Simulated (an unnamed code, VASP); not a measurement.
# Nb8P8HO40 (H turning about O) in two plane-wave programs, part 2 of 2

One calculation is typed for both programs; each brings its own data sets. How far apart do they land? The cell is taken from a series of runs on this material, whose earlier steps may have relaxed, scaled, displaced or heated it; both programs get it as it stands.

VASP 6.6.1 and the unnamed code.

So far. Step 2 (VASP: single point, HSE06): The run ends at a pressure of -6.45 GPa, with forces up to 0.70 eV/Å.

**3. The unnamed code: single point, HSE06**

Level of this step: the unnamed code beside VASP: Kohn-Sham DFT, plane waves, HSE06 (unnamed code).

The unnamed code runs on its default PAW (the set named soft_2) files.

The same cell, functional and mesh now go to the unnamed code.

input.yaml

```yaml
crystal:
  lattice:
    - [6.4484897, 6.4484897, 0.0]
    - [-6.4484897, 6.4484897, 0.0]
    - [0.0, 0.0, 8.14418045]
  atoms:
    - { symbol: Nb, position: [0.24945385, 0.75029031, 0.10805028] }
    - { symbol: Nb, position: [0.74929916, 0.25020604, 0.1087474] }
    - { symbol: Nb, position: [0.24729306, 0.24968477, 0.38934379] }
    - { symbol: Nb, position: [0.74649577, 0.74942531, 0.36202406] }
    - { symbol: P, position: [0.00052895, 0.49823199, 0.24410741] }
    - { symbol: P, position: [0.49741095, 0.00102777, 0.24772685] }
    - { symbol: P, position: [0.00082399, 0.00224502, 0.2453233] }
    - { symbol: P, position: [0.4969622, 0.49882788, 0.24967628] }
    - { symbol: O, position: [0.24581415, 0.75048056, 0.39311796] }
    - { symbol: O, position: [0.75039475, 0.24965835, 0.3920387] }
    - { symbol: O, position: [0.24790259, 0.24961956, 0.10545809] }
    - { symbol: O, position: [0.74358871, 0.74897848, 0.11132026] }
    - { symbol: O, position: [0.39666849, 0.40653782, 0.35897679] }
    - { symbol: O, position: [0.89491274, 0.90476792, 0.34624247] }
    - { symbol: O, position: [0.09814623, 0.09265398, 0.36080709] }
    - { symbol: O, position: [0.59942791, 0.59565151, 0.3589162] }
    - { symbol: O, position: [0.09129571, 0.3987943, 0.35664277] }
    - { symbol: O, position: [0.59163868, 0.8965563, 0.35615593] }
    - { symbol: O, position: [0.40379856, 0.10080086, 0.35624904] }
    - { symbol: O, position: [0.90287667, 0.60222395, 0.34701119] }
    - { symbol: O, position: [0.10235089, 0.59284345, 0.13802974] }
    - { symbol: O, position: [0.60198115, 0.09237403, 0.14182839] }
    - { symbol: O, position: [0.39949998, 0.90552048, 0.13847433] }
    - { symbol: O, position: [0.89931908, 0.40553186, 0.13541327] }
    - { symbol: O, position: [0.40673501, 0.60235553, 0.14163485] }
    - { symbol: O, position: [0.90823759, 0.10396325, 0.137423] }
    - { symbol: O, position: [0.09567928, 0.90084108, 0.13917567] }
    - { symbol: O, position: [0.59406506, 0.40030271, 0.14338797] }
    - { symbol: Nb, position: [0.24635335, 0.74910459, 0.61002793] }
    - { symbol: Nb, position: [0.74664805, 0.24965438, 0.60902904] }
    - { symbol: Nb, position: [0.24961119, 0.25012686, 0.88858799] }
    - { symbol: Nb, position: [0.74753076, 0.74998594, 0.88866992] }
    - { symbol: P, position: [-0.00298927, 0.49880007, 0.75022967] }
    - { symbol: P, position: [0.49608468, 0.00083989, 0.74608646] }
    - { symbol: P, position: [-0.00410984, 5.069e-05, 0.75351217] }
    - { symbol: P, position: [0.49705518, 0.49924548, 0.74656766] }
    - { symbol: O, position: [0.24884585, 0.7497474, 0.8910667] }
    - { symbol: O, position: [0.74491219, 0.25011518, 0.89201722] }
    - { symbol: O, position: [0.24907731, 0.25027033, 0.60609293] }
    - { symbol: O, position: [0.78276888, 0.75672433, 0.60228575] }
    - { symbol: O, position: [0.39714148, 0.40888092, 0.85928001] }
    - { symbol: O, position: [0.89271002, 0.90901979, 0.8657575] }
    - { symbol: O, position: [0.10446679, 0.08916441, 0.85568081] }
    - { symbol: O, position: [0.60352608, 0.59478971, 0.84923505] }
    - { symbol: O, position: [0.09054634, 0.3967132, 0.85696857] }
    - { symbol: O, position: [0.5915344, 0.89341628, 0.84741043] }
    - { symbol: O, position: [0.40825614, 0.10246349, 0.85926473] }
    - { symbol: O, position: [0.90524301, 0.60424411, 0.85874847] }
    - { symbol: O, position: [0.09719806, 0.59223786, 0.64008784] }
    - { symbol: O, position: [0.59798637, 0.09202376, 0.63647263] }
    - { symbol: O, position: [0.38931076, 0.91009889, 0.64054974] }
    - { symbol: O, position: [0.89268227, 0.40822291, 0.64288096] }
    - { symbol: O, position: [0.4038796, 0.60261309, 0.64011018] }
    - { symbol: O, position: [0.90275411, 0.101794, 0.64607111] }
    - { symbol: O, position: [0.07624712, 0.88883726, 0.6425466] }
    - { symbol: O, position: [0.58842995, 0.39702216, 0.63797675] }
    - { symbol: H, position: [0.8895536, 0.77937621, 0.60711567] }
total_charge: 1
basis:
  ecutwfc: 420
  xc_grid: 2
hamiltonian:
  xc: hse06
kpoints:
  mp_grid: { grid: [1, 1, 1], shift: [0.25, 0.25, 0.25] }
scf:
  occupations: { method: fixed }
  max_iter: 100
output:
  forces: true
  eigenvalues: true
checkpoint:
  write: "../qp1.start.hse06.run"
  compress: false
  write_wavefunctions: false
  write_every: 100000
```

Run with:

```bash
> dft run input.yaml --threads 4 --pin off --max-ram 7536MiB --backend cpu --events-out ev --progress --plain --runs-dir out
```

Numbers of over 12 decimals in the logs are rounded to 6 here.

The program printed:

```text
Warning: kpoints.mp_grid.shift: disabling space-group detection — at a shift other than 0 and half a step a hybrid functional's run that is held to the crystal's symmetry can end above its lowest state, and by default nothing tells of it, so the full k-mesh is solved, and no spatial operation symmetrises the density, except that the density of a phonon batch's undisplaced supercell is averaged over the supercell's ow [...]
exact exchange: scf.exx.singularity resolves to wigner_seitz, which cuts the screened interaction at the faces of the exchange supercell's Wigner-Seitz cell, so that each pair interacts once, at the shortest of its separations (the periodic images that this leaves out come, for a point-like exchange hole, to about 0.027 eV on a filled level). The cut falls within the interaction's reach, and what an exchange supercel [...]
Engine: dft, aarch64-unknown-linux-gnu
Pseudopotentials: kind: paw
Pseudopotential: Nb, paw, valence charge 13, recommended cutoff 420 eV (normal), Nb.paw
Pseudopotential: P, paw, valence charge 5, recommended cutoff 420 eV (normal), P.paw
Pseudopotential: O, paw, valence charge 6, recommended cutoff 420 eV (normal), O.paw
Pseudopotential: H, paw, valence charge 1, recommended cutoff 420 eV (normal), H.paw
Functional definition: HSE06
  parameter a = 0.25
  parameter omega = 0.11/bohr
  exchange = pbe_x - a*pbe_x_sr(omega) + a*exact_x_sr(omega)
  correlation = pbe_c
davidson cushion auto → on  (no smearing: the cushion is to keep the highest requested band from converging to the state above it; pin scf.eigensolver.cushion to override)
Crystal: 57 atoms, lattice volume = 677.319 Å³
Basis set: ecut = 420 eV, 13311 PW (Γ), exchange–correlation on 128×128×120 points (8 copies of the dense FFT grid, shifted against one another)
Bands: 249, of which v1, the nominal top of the filled ones, is band 192 counted from 1 (191 counted from 0)
Symmetry: 1 space group operations
k-points: 1
Non-local potential: Nb, projectors of the file, l = 0: 3, l = 1: 2, l = 2: 2, l = 3: 1
Non-local potential: P, projectors of the file, l = 0: 2, l = 1: 2, l = 2: 2
Non-local potential: O, projectors of the file, l = 0: 2, l = 1: 2, l = 2: 1
Non-local potential: H, projectors of the file, l = 0: 2, l = 1: 1
PAW form: soft (Blöchl's): semilocal exchange-correlation on the pseudo side does not see the compensation charge
PAW frozen core: Nb, regenerated for the run's functional, and the local potential with it (the file was generated under x = pbe(κ = 0.804, μ = 0.219515), c = pbe(β = 0.066725))
PAW frozen core: P, regenerated for the run's functional, and the local potential with it (the file was generated under x = pbe(κ = 0.804, μ = 0.219515), c = pbe(β = 0.066725))
PAW frozen core: O, regenerated for the run's functional, and the local potential with it (the file was generated under x = pbe(κ = 0.804, μ = 0.219515), c = pbe(β = 0.066725))
PAW one-centre angular grid: Nb, 590 points (default); XC on 64 Gauss nodes
PAW one-centre angular grid: P, 110 points (default); XC on 64 Gauss nodes
PAW one-centre angular grid: O, 110 points (default); XC on 96 Gauss nodes
PAW one-centre angular grid: H, 110 points (default); XC on 64 Gauss nodes
Initial density: superposition of atomic densities (neutral atoms scaled as one to the charged cell's electrons: chi_scale 0, normalization atom), corrected by the library's trained network
Initial wavefunctions: pseudopotential atomic-orbital guess
[...]
SCF 2 stopped early in 8 iterations: F = -65238.165329 eV  dr2 = 3.87e-5
  Residual-converged pass: ⟨swp⟩=4.0  Hψ=808  notcnv=0  max |occ|·‖R‖ = 5.1e-6 eV (tolerance 6.7e-6 eV)  dr2=3.75e-5  dr2_onsite=1.74e-6  max |Δocc| = 0.0e0
  greatest PAW one-centre occupation: 1.000 electrons in one spin orbital (limit 2), on the Nb atom at site 3 (counted from 0), in its partial waves of l = 0
hybrid outer 1: dexx = +2.137e-1 eV, tail = 2.20e-4 eV
Exchange kernel: α = 0.2500, screened, ω = 0.2079 Å⁻¹, Wigner–Seitz truncation, v(0) = 833.8769 eV·Å³, q-mesh 1×1×1, nearest image of the exchange supercell L = 8.14 Å, pair-density grid 45×45×40, without the augmentation charges, whose exchange is taken in its separable form (sized by the pseudopotential files, 64×64×54 at the most)
Frozen-core exchange: fock
SCF iter   1: F=—  HF=-65238.162945 eV  |F-HF|=—  |Δ(HF+E_count)|=         —  Δρ=7.55e-5  dr2=4.15e-5  ethr=2.86e-7  ⟨swp⟩=6.0  Hψ=627  notcnv=0
preconditioner: auto → none  [insulator: Δε(μ)=4.472 eV  Ē_g=15.926 eV  n_scr=162 (ndim 8)  ℏωp=25.5 eV  f_vac=0.083]
SCF iter   2: F=—  HF=-65238.162939 eV  |F-HF|=—  |Δ(HF+E_count)|=   6.27e-6  Δρ=2.33e-5  dr2=3.63e-6  ethr=9.48e-9  ⟨swp⟩=4.0  Hψ=629  notcnv=0
SCF iter   3: F=—  HF=-65238.162943 eV  |F-HF|=—  |Δ(HF+E_count)|=   3.89e-6  Δρ=2.14e-5  dr2=3.00e-6  ethr=7.65e-10  ⟨swp⟩=8.0  Hψ=788  notcnv=0
SCF iter   4: F=—  HF=-65238.162942 eV  |F-HF|=—  |Δ(HF+E_count)|=   4.99e-7  Δρ=6.54e-6  dr2=2.88e-7  ethr=7.36e-10  ⟨swp⟩=3.0  Hψ=570  notcnv=0
SCF iter   5: F=—  HF=-65238.162942 eV  |F-HF|=—  |Δ(HF+E_count)|=   2.00e-7  Δρ=6.25e-6  dr2=2.82e-7  ethr=6.14e-11  ⟨swp⟩=6.0  Hψ=719  notcnv=0  defer=12
SCF iter   6: F=-65238.162942 eV  HF=-65238.162942 eV  |F-HF|=1.64e-9  |Δ(HF+E_count)|=   4.35e-8  Δρ=1.21e-6  dr2=7.38e-9  ethr=6.14e-11  ⟨swp⟩=5.0  Hψ=595  notcnv=0
SCF 3 converged in 6 iterations: F = -65238.162942 eV  dr2 = 7.38e-9
  Residual-converged pass: ⟨swp⟩=3.0  Hψ=591  notcnv=0  max |occ|·‖R‖ = 1.9e-6 eV (tolerance 2.3e-6 eV)  dr2=7.46e-9  dr2_onsite=3.21e-10  max |Δocc| = 0.0e0
hybrid outer 2: dexx = +4.604e-6 eV, tail = 3.85e-8 eV, Δε = 1.42e-3 eV (about 1.98e-5 eV left of the loop's levels), ΔF = 1.10e-2 eV/Å (tail 7.21e-4)
hybrid SCF converged: 2 outer / 14 inner (+6 warm-up), last move |dexx| = 4.60e-6 eV, tail = 3.85e-8 eV
Stability not checked: this state was not tested for a lower state beside it, because the functional holds exact exchange (a hybrid, or Hartree-Fock), whose exchange loop this test does not read (fock_operator; see scf.lower_state_search)
Free energy (F): -65238.162943 eV
Frozen-core exchange: fock
Harris-Foulkes:  -65238.162943 eV  (|F-HF|=1.64e-9)
Internal energy: -65238.162943 eV  (E = F + TS)
E sigma→0 (E₀):  -65238.162943 eV
Fermi energy:    4.453714 eV
--- Per-component energies (eV) ---
  E_band       = -3174.614939
  E_kinetic    = 10862.302020
  E_local      = -25698.382247  (includes V_loc(G=0)·N_el)
  E_nonlocal   = 3009.029757
  E_hartree    = 8858.945654
  E_xc         = -3898.899397
  E_vxc        = -4749.671640  (∫ρ·V_xc dr)
  E_exx        = -1143.468872  (= α·E_x^exact, valence–valence)
  E_paw        = -35295.496782  (= ΣΔE_a)
  E_vpaw       = -2028.946779  (= ΣTr[D̂ρ^β])
  E_aug_tail   = 0.097348  (compensation charges beyond the density's cutoff)
  E_ewald      = -21927.278232
  E_core_change = -5.012185  (= ΣΔE_core)
  E_smearing   = -0.000000  (= −TS)
  E_closure    = -0.000005  (closes the sum)
  E_deformation_potential = 14.320890  (in the stress; not in F)
  Σ components = -65238.162943   (vs F -65238.162943, Δ=0.00e0)
--- Forces (eV/Å), atoms counted from 1 ---
  atom   1  Nb    -0.00377556    -0.01127256    -0.65047553
  atom   2  Nb    -0.01264630    -0.01087907    -0.66041314
  atom   3  Nb    -0.00014279     0.01033197     0.66435957
  atom   4  Nb    -0.00182174    -0.00623664    -0.10143069
  atom   5  P      0.02526246    -0.01162655    -0.04529217
  atom   6  P     -0.03530203     0.00041477    -0.05533166
  atom   7  P      0.00138695     0.00742128    -0.03179820
  atom   8  P     -0.00200796    -0.03146419    -0.04289805
  atom   9  O      0.00618586     0.00152621     0.75089506
  atom  10  O     -0.01029750    -0.00905537     0.73557553
  atom  11  O      0.00531076     0.00884486    -0.74231873
  atom  12  O      0.00874435     0.01370099    -0.44874776
  atom  13  O      0.01885058     0.35941671    -0.37379335
  atom  14  O      0.01583392     0.21789888    -0.26961993
  atom  15  O     -0.01555601    -0.32626846    -0.37759172
  atom  16  O     -0.00983246    -0.14283379    -0.29102820
  atom  17  O     -0.33479925     0.02022400    -0.35859796
  atom  18  O     -0.15070544     0.02347729    -0.27956147
  atom  19  O      0.35349956    -0.01387161    -0.35478995
  atom  20  O      0.19111645    -0.01622003    -0.26474576
  atom  21  O     -0.02215182    -0.33789219     0.34701587
  atom  22  O     -0.02539150    -0.35004983     0.34531899
  atom  23  O      0.00859706     0.33206741     0.36211975
  atom  24  O      0.01509339     0.33659818     0.36499309
[...]
atom  50  O     -0.02921193    -0.32951957     0.35969895
  atom  51  O      0.05175419     0.33670337     0.33375786
  atom  52  O      0.03284179     0.33663968     0.34198331
  atom  53  O      0.33021942    -0.02427682     0.33183206
  atom  54  O      0.33840493    -0.03161875     0.33599409
  atom  55  O     -0.32433655     0.10946782     0.35970203
  atom  56  O     -0.32724450     0.03437431     0.35151160
  atom  57  H     -0.40651655    -0.66111417    -0.06430663
  max |Σ_I F_I| component: 5.70e-5 eV/Å
--- Band table (eV) ---
  k-point 0: bands = [... 188 lower, 4.3108, 4.3341, 4.3579, 4.4537, 8.9246, 9.0849, 9.4226, 9.5280, ... 53 higher]
```

Wall time 4.3 min (4 threads of Arm Neoverse V1, shared host); peak memory 1.9 GiB.

**4. Side by side**

Known differences besides the potentials themselves: exact exchange at q = 0 is treated differently, which shows on coarse meshes; VASP keeps PBE cores, the unnamed code makes them for the functional; fixed occupations in the unnamed code, narrow Gaussian smearing in VASP; the cutoff is 420 eV in the unnamed code and 520 eV in VASP (PREC = Accurate, projectors in real space); VASP takes a coarser grid for exact exchange (PRECFOCK = Fast); VASP's log warns that its k mesh lacks the lattice's symmetry, so the two programs may sample other points. Total energies have different zeros and are not compared.

Both answers:

```csv
quantity,unnamed code,VASP,difference
gap on the k mesh (eV),4.471,4.413,+0.057
```

Forces on 10 of the 57 atoms, those with the largest forces and the largest differences (eV/Å; atoms numbered as in POSCAR):

| atom | unnamed code x, y, z | VASP x, y, z |
| --- | --- | --- |
| O17 | 0.006, 0.002, 0.751 | 0.005, 0.002, 0.692 |
| O18 | -0.010, -0.009, 0.736 | -0.012, -0.009, 0.674 |
| O19 | 0.005, 0.009, -0.742 | 0.004, 0.006, -0.683 |
| O21 | 0.019, 0.359, -0.374 | 0.025, 0.462, -0.520 |
| O23 | -0.016, -0.326, -0.378 | -0.016, -0.418, -0.528 |
| O37 | -0.005, 0.001, 0.732 | -0.004, 0.004, 0.678 |
| O38 | 0.015, 0.012, 0.744 | 0.015, 0.012, 0.685 |
| O39 | -0.003, -0.011, -0.746 | -0.002, -0.009, -0.688 |
| O43 | -0.057, -0.374, -0.339 | -0.071, -0.484, -0.467 |
| H57 | -0.407, -0.661, -0.064 | -0.338, -0.558, -0.054 |

The forces differ by 66 meV/Å r.m.s., which is 20.3 % of the r.m.s. force of 0.324 eV/Å (both taken over all components). A gap on the mesh is an upper bound, since the band edges may lie between its points. The cell carries a charge of +1 e against a uniform background, so its pressure also hangs on how the neutralising background is counted, and in a defect's cell a gap may be the spacing between its levels.

**5. Outcome**

| Property | Result |
| --- | --- |
| r.m.s. force difference (single point, HSE06) | 20 % of the r.m.s. force |
| difference in gap on the k mesh (single point, HSE06) | 0.057 eV |

In words: The r.m.s. force difference is 20 % of the r.m.s. force (single point, HSE06), beyond the 3 % picked in this series as the mark of a large difference. What causes the difference of the single point, HSE06 pair stays open here. How closely two codes agree says nothing of how well the functional describes the real material.

**Correction: VASP summed other k points than those typed**

The main run discussed here is from an earlier part, so its input isn't shown above.

The log of VASP's single point of Nb8P8HO40 at HSE06 has this warning:

```text
 -----------------------------------------------------------------------------
|                                                                             |
|           W    W    AA    RRRRR   N    N  II  N    N   GGGG   !!!           |
|           W    W   A  A   R    R  NN   N  II  NN   N  G    G  !!!           |
|           W    W  A    A  R    R  N N  N  II  N N  N  G       !!!           |
|           W WW W  AAAAAA  RRRRR   N  N N  II  N  N N  G  GGG   !            |
|           WW  WW  A    A  R   R   N   NN  II  N   NN  G    G                |
|           W    W  A    A  R    R  N    N  II  N    N   GGGG   !!!           |
|                                                                             |
|     Your generating k-point grid is not commensurate with the symmetry      |
|     of the lattice. This can cause slow convergence with respect to         |
|     k-points for HF-type calculations.                                      |
|     Suggested SOLUTIONS:                                                    |
|      ) If not already the case, use automatic k-point generation,           |
|      ) and/or shift your grid to Gamma (G) (e.g. required for               |
|        hexagonal, fcc, and fcc-orthorhombic lattices).                      |
|      ) and/or set KBLOWUP = .FALSE.                                         |
|                                                                             |
 -----------------------------------------------------------------------------
```

KPOINTS asks for a 1×1×1 mesh shifted by a quarter step, which is 1 point. The lattice's rotations don't map that mesh onto itself, and even with ISYM = 0 VASP adds its images, so it ran on 4 points. The two programs therefore didn't have the same mesh.

The rerun sets ISYM = -1, which keeps the points as typed. It starts from fresh semilocal orbitals, as the first run did. Changes to INCAR:

```diff
-ISYM = 0
+ISYM = -1
```

VASP rounds the bands to 256 for these ranks. The runs of the test:

| run | k points | gap (eV) | pressure (GPa) | largest force (eV/Å) |
| --- | --- | --- | --- | --- |
| first run | 4 | 4.413 | -6.45 | 0.696 |
| rerun | 1 | 4.471 | -6.69 | 0.665 |

The warning on the mesh is gone from the rerun's log. The first run was on 1 × NVIDIA H100 80GB HBM3 (shared with other runs) with 1 MPI rank × 3 threads of AMD EPYC 7R13 (Zen 3), shared host. The rerun used another build of VASP 6.6.1, on 32 MPI ranks of AMD EPYC (Zen 3) in a virtual machine, shared host.

The gap goes from 4.413 to 4.471 eV (+1.3 %) and the largest force goes from 0.696 to 0.665 eV/Å (-4.5 %). Single force components change by up to 0.045 eV/Å. The rerun's values are the ones to compare with the unnamed code's, although the first run had more k points.

Beside the unnamed code, whose run is unchanged (differences are the unnamed code less VASP):

| quantity | unnamed code | VASP, first | VASP, rerun | difference, first | difference, rerun |
| --- | --- | --- | --- | --- | --- |
| gap (eV) | 4.471 | 4.413 | 4.471 | +0.057 | 0.000 |

The rerun lies closer to the unnamed code, so VASP's set-up was at least part of the first difference there. The r.m.s. difference from the unnamed code's forces goes from 66 to 67 meV/Å.

[Lines on the potential files, build, host, timing and source positions are cut from VASP's logs without a mark.]

[Logs are printed without paths, hosts, clocks, repeated set-up lines and the standing remarks that a program may print on its own settings, such as how far it seeks lower states.]

[Hosts, paths, dates, database ids (printed as entryN), source tags and the programs' standing remarks are cut or masked in the printed files.]

[VASP runs that did not converge can be left out without a line of their own.]
